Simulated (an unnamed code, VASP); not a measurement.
# CdS (Greenockite) in two plane-wave programs, part 2 of 2

Aim: how closely do two programs agree when they are given the same cell, functional and k mesh?

VASP 6.6.1 and the unnamed code.

So far: Set-up; VASP: G0W0 gap, PBE.

The database entry behind the starting cell differs from later determinations by our own check (about 0.35 % long), so it need not match the best structure at ambient conditions.

### 3. The unnamed code: G0W0 gap, PBE

Level of this step: the unnamed code beside VASP: G0W0 on Kohn-Sham DFT, plane waves, PBE, G0W0 (unnamed code).

The unnamed code runs on its default PAW (the set named soft_2) files.

The same cell, functional and mesh now go to the unnamed code, which takes its cutoff from its data sets.

input.yaml reads:

```yaml
crystal:
  lattice:
    - [4.15, 0.0, 0.0]
    - [-2.075, 3.5940054257, 0.0]
    - [0.0, 0.0, 6.737]
  atoms:
    - { symbol: Cd, position: [0.6666666667, 0.3333333333, 0.4990026893] }
    - { symbol: Cd, position: [0.3333333333, 0.6666666667, 0.9990026893] }
    - { symbol: S, position: [0.6666666667, 0.3333333333, 0.8759973107] }
    - { symbol: S, position: [0.3333333333, 0.6666666667, 0.3759973107] }
hamiltonian:
  xc: pbe
  pseudopotentials: { kind: paw }
kpoints:
  mp_grid: { grid: [3, 3, 4] }
scf:
  occupations: { method: fixed }
gw:
  n_empty_bands: 406
  ecut_chi: 150.0
  qp_bands: [v2, c2]
  qp_kpoints: band_edges
  screening: { model: contour_deformation }
```

Run with:

```bash
> dft run input.yaml --threads 4 --pin off --max-ram 9216MiB --backend cpu --events-out ev --progress --plain --runs-dir out
```

Numbers of over 12 decimals in the logs are rounded to 6 here.

The program printed:

```text
Engine: dft, aarch64-unknown-linux-gnu
Pseudopotentials: kind: paw
Pseudopotential: Cd, paw, valence charge 20, recommended cutoff 420 eV (normal), Cd.paw
Pseudopotential: S, paw, valence charge 6, recommended cutoff 420 eV (normal), S.paw
Functional definition: PBE
  parameter kappa = 0.804
  parameter beta = 0.066725
  exchange = pbe_x(kappa = kappa, mu = beta*pi^2/3)
  correlation = pbe_c(beta = beta)
Crystal: 4 atoms, lattice volume = 100.483 Å³
Basis set: ecut = 420 eV, 1973 PW (Γ)
Bands: 32, of which v1, the nominal top of the filled ones, is band 26 counted from 1 (25 counted from 0)
Symmetry: 12 space group operations
Space group: P63mc (ITA 186), of the structure as read, at distance tolerance 4.6e-5 Å
k-points: 9 of 36 (time reversal used)
Non-local potential: Cd, projectors of the file, l = 0: 3, l = 1: 2, l = 2: 2, l = 3: 1
Non-local potential: S, projectors of the file, l = 0: 2, l = 1: 2, l = 2: 2
PAW form: soft (Blöchl's): semilocal exchange-correlation on the pseudo side does not see the compensation charge
PAW one-centre angular grid: Cd, 590 points (default); XC on 64 Gauss nodes
PAW one-centre angular grid: S, 110 points (default); XC on 64 Gauss nodes
Initial density: superposition of atomic densities (neutral atoms: chi_scale 0, normalization atom), corrected by the library's trained network
Initial wavefunctions: pseudopotential atomic-orbital guess
Functional: x = pbe(κ = 0.804, μ = 0.219515), c = pbe(β = 0.066725)
SCF iter   1: F=—  HF=-18315.487932 eV  |F-HF|=—  |Δ(HF+E_count)|=         —  Δρ=1.58e-3  dr2=2.95e-3  ethr=1.77e-3  ⟨swp⟩=4.8  Hψ=979  notcnv=0  defer=34
preconditioner: auto → Resta (q_TF=auto, 2.445 Å⁻¹)  ε∞=4.6  [insulator: Δε(μ)=1.194 eV  Ē_g=11.651 eV  n_scr=22 (ndim 8)  ℏωp=22.2 eV  f_vac=0.131  ε∞_Penn≈4.6]
SCF iter   2: F=—  HF=-18315.488879 eV  |F-HF|=—  |Δ(HF+E_count)|=   9.47e-4  Δρ=7.00e-4  dr2=5.09e-4  ethr=5.68e-6  ⟨swp⟩=2.0  Hψ=541  notcnv=0  defer=35
SCF iter   3: F=—  HF=-18315.488957 eV  |F-HF|=—  |Δ(HF+E_count)|=   7.82e-5  Δρ=2.22e-4  dr2=6.52e-5  ethr=9.79e-7  ⟨swp⟩=2.0  Hψ=408  notcnv=0  defer=35
SCF iter   4: F=—  HF=-18315.488999 eV  |F-HF|=—  |Δ(HF+E_count)|=   4.24e-5  Δρ=7.84e-5  dr2=7.53e-6  ethr=1.25e-7  ⟨swp⟩=2.4  Hψ=415  notcnv=0  defer=20
SCF iter   5: F=—  HF=-18315.489008 eV  |F-HF|=—  |Δ(HF+E_count)|=   8.84e-6  Δρ=3.20e-5  dr2=1.44e-6  ethr=1.45e-8  ⟨swp⟩=2.1  Hψ=443  notcnv=0  defer=30
SCF iter   6: F=-18315.489010 eV  HF=-18315.489010 eV  |F-HF|=1.88e-7  |Δ(HF+E_count)|=   1.91e-6  Δρ=7.55e-6  dr2=8.39e-8  ethr=1.92e-10  ⟨swp⟩=5.8  Hψ=1182  notcnv=0
SCF 1 converged in 6 iterations: F = -18315.489010 eV  dr2 = 8.39e-8
  greatest PAW one-centre occupation: 1.000 electrons in one spin orbital (limit 2), on the Cd atom at site 1 (counted from 0), in its partial waves of l = 0
NSCF: frozen V_eff on 9 k-points
G₀W₀ screening: q 1/9
G₀W₀ screening: q 2/9 (q-point 5)
G₀W₀ screening: q 3/9 (q-point 4)
G₀W₀ screening: q 4/9 (q-point 6)
G₀W₀ screening: q 5/9 (q-point 8)
G₀W₀ screening: q 6/9 (q-point 2)
G₀W₀ screening: q 7/9
G₀W₀ screening: q 8/9 (q-point 9)
G₀W₀ screening: q 9/9 (q-point 3)
G₀W₀ self-energy: k 1/7
G₀W₀ self-energy: k 2/7
G₀W₀ self-energy: k 3/7
G₀W₀ self-energy: k 4/7
G₀W₀ self-energy: k 5/7
G₀W₀ self-energy: k 6/7
G₀W₀ self-energy: k 7/7
NSCF: frozen V_eff on 1 k-points
NSCF: frozen V_eff on 1 k-points
SCF converged after 6 iterations
Free energy (F): -18315.489010 eV
Harris-Foulkes:  -18315.489010 eV  (|F-HF|=1.88e-7)
Internal energy: -18315.489010 eV  (E = F + TS)
E sigma→0 (E₀):  -18315.489010 eV
Fermi energy:    6.770997 eV
--- Per-component energies (eV) ---
  E_band       = -1019.935626
  E_kinetic    = 1224.155269
  E_local      = -8072.817864  (includes V_loc(G=0)·N_el)
  E_nonlocal   = 124.361488
  E_hartree    = 3706.735217
  E_xc         = -547.821196
  E_vxc        = -618.254649  (∫ρ·V_xc dr)
  E_paw        = -9367.755836  (= ΣΔE_a)
  E_vpaw       = -1090.849872  (= ΣTr[D̂ρ^β])
  E_aug_tail   = 0.000032  (compensation charges beyond the density's cutoff)
  E_ewald      = -5382.346120
  E_smearing   = -0.000000  (= −TS)
  E_closure    = 0.000000  (closes the sum)
  Σ components = -18315.489010   (vs F -18315.489010, Δ=0.00e0)
--- Band table (eV; the first three rows and the last of 9) ---
  k-point 0: bands = [... 22 lower, 6.0239, 6.7258, 6.7710, 6.7710, 7.9499, 9.5148, 13.2025, 13.2025, ... 2 higher]
  k-point 1: bands = [... 22 lower, 6.1271, 6.1271, 6.6548, 6.6548, 8.8351, 9.5921, 13.0387, 13.2710, ... 2 higher]
  k-point 2: bands = [... 22 lower, 6.3845, 6.3845, 6.3845, 6.3845, 9.5844, 9.5844, 12.9113, 12.9113, ... 2 higher]
  k-point 8: bands = [... 22 lower, 4.3771, 4.3771, 5.6728, 5.6728, 11.1388, 11.1388, 12.8680, 12.8680, ... 2 higher]
--- G₀W₀: contour deformation, 7 samples at zero and on the imaginary axis and 1 off it, 36 q-points, 406 empty bands' worth ---
  eigenvalues of the whole cell's RPA ε∞ on this k-mesh (on a slab, of 1 + 4πα/V) = 8.5882, 10.7436, 10.7436; static W/v taken at q = 0 is 0.083882
  bands read: the sum over 432 bands ends inside a degenerate multiplet in 2 slots, whose members it reads at an even weight; the widest, k=6: bands 432 to 433 (counted from 1) at 1/2 each
  gw.qp_kpoints: band_edges: 7 of 9 stored k-points solved, in 1 pass; an edge of the gap read off the rows below is read off those points alone
    valence top: of the k-points left out ik 7 came nearest to being solved in a further pass, in band 26 (counted from 1, as in the quasiparticle table): it holds the edge there only if its correction is more favourable than any solved in that band by at least 1.452 eV; those differ by 0.076 eV
    conduction bottom: of the k-points left out ik 6 came nearest to being solved in a further pass, in band 27 (counted from 1, as in the quasiparticle table): it holds the edge there only if its correction is more favourable than any solved in that band by at least 3.485 eV; those differ by 0.230 eV
    ik  band        ε_KS         Σx   Σc(E_QP)       V_xc       Z   E_QP_lin       E_QP  E_QP is
     0    25      6.7710   -21.0477     2.3553   -17.9951  0.7398     6.0542     6.0736  root
     0    26      6.7710   -21.0477     2.3553   -17.9951  0.7398     6.0542     6.0736  root
     0    27      7.9499    -8.6685    -3.7025   -12.4372  0.7841     8.0162     8.0160  root
     0    28      9.5148    -7.9331    -4.2449   -12.4179  0.7749     9.7564     9.7547  root
     1    25      6.6548   -20.8741     2.3855   -17.7817  0.7388     5.9275     5.9480  root
     1    26      6.6548   -20.8741     2.3855   -17.7817  0.7388     5.9275     5.9480  root
     1    27      8.8351    -9.6695    -3.6665   -13.4266  0.7672     8.9260     8.9257  root
     1    28      9.5921    -7.9262    -4.2641   -12.4259  0.7728     9.8294     9.8278  root
     2    25      6.3845   -20.4893     2.4578   -17.3032  0.7363     5.6330     5.6561  root
     2    26      6.3845   -20.4893     2.4578   -17.3032  0.7363     5.6330     5.6561  root
     2    27      9.5844    -8.4692    -4.1983   -12.8692  0.7646     9.7875     9.7861  root
     2    28      9.5844    -8.4692    -4.1983   -12.8692  0.7646     9.7875     9.7861  root
     3    25      5.9615   -19.4029     2.2837   -16.3979  0.7378     5.2182     5.2403  root
     3    26      6.2093   -20.1393     2.4353   -16.9634  0.7370     5.4454     5.4687  root
     3    27     10.1744    -8.8531    -4.1545   -13.2336  0.7668    10.4018    10.4004  root
     3    28     10.7398    -7.7213    -4.2554   -12.2281  0.7721    10.9931    10.9912  root
     4    25      5.9605   -19.5304     2.2995   -16.5066  0.7379     5.2143     5.2361  root
     4    26      6.0405   -19.9101     2.4822   -16.6763  0.7352     5.2637     5.2889  root
     4    27     10.0530    -7.9852    -4.0609   -12.2210  0.7758    10.2288    10.2280  root
     4    28     10.8421    -7.9459    -4.3375   -12.5507  0.7675    11.1117    11.1094  root
     5    25      5.6597   -19.4038     2.5917   -16.0386  0.7307     4.8556     4.8863  root
     5    26      5.6597   -19.4038     2.5917   -16.0386  0.7307     4.8556     4.8863  root
     5    27     10.4584    -7.7850    -4.1501   -12.1232  0.7728    10.6475    10.6465  root
     5    28     10.4584    -7.7850    -4.1501   -12.1232  0.7728    10.6475    10.6465  root
     8    25      5.6728   -19.0813     2.3930   -15.9412  0.7346     4.9014     4.9257  root
     8    26      5.6728   -19.0813     2.3930   -15.9412  0.7346     4.9014     4.9257  root
     8    27     11.1388    -8.3641    -4.2985   -12.9589  0.7720    11.4378    11.4351  root
     8    28     11.1388    -8.3641    -4.2985   -12.9589  0.7720    11.4378    11.4351  root
```

It took 4.2 min on 4 threads of Arm Neoverse N1, shared host; peak memory 2.3 GiB.

### 4. Comparison

Known differences besides the potentials themselves: the two programs' PAW sets differ in cores and partial waves; the data sets hold 52 valence electrons in the unnamed code (default PAW (the set named soft_2) files) and 36 in VASP; the cutoff is 420 eV in the unnamed code and 300 eV in VASP; VASP leaves aspherical gradient terms in its spheres out (LASPH is not set), the unnamed code keeps them; the unnamed code integrates over frequency by contour deformation, VASP on a grid of NOMEGA points. Total energies have different zeros and are not compared.

Compared:

```
                 quantity  unnamed  VASP  difference
G0W0 gap on the mesh (eV)    1.96  1.98       -0.02
    PBE gap under it (eV)    1.18  1.17       +0.01
```

### 5. What came out

| Property | Result |
| --- | --- |
| difference in G0W0 gap on the mesh (G0W0 gap, PBE) | -0.015 eV |

The difference in G0W0 gap on the mesh is -0.015 eV (G0W0 gap, PBE), within the 0.15 eV picked in this series as the mark of a large difference. Such differences can come from data sets, numerical settings and the points named under the comparisons, not from the functional's error against experiment.

[Lines on the potential files, build, host, timing and source positions are cut from VASP's logs without a mark.]

[Logs are printed without paths, hosts, clocks, repeated set-up lines and the standing remarks that a program may print on its own settings, such as how far it seeks lower states.]

[Hosts, paths, dates, database ids (printed as entryN), source tags and the programs' standing remarks are cut or masked in the printed files.]
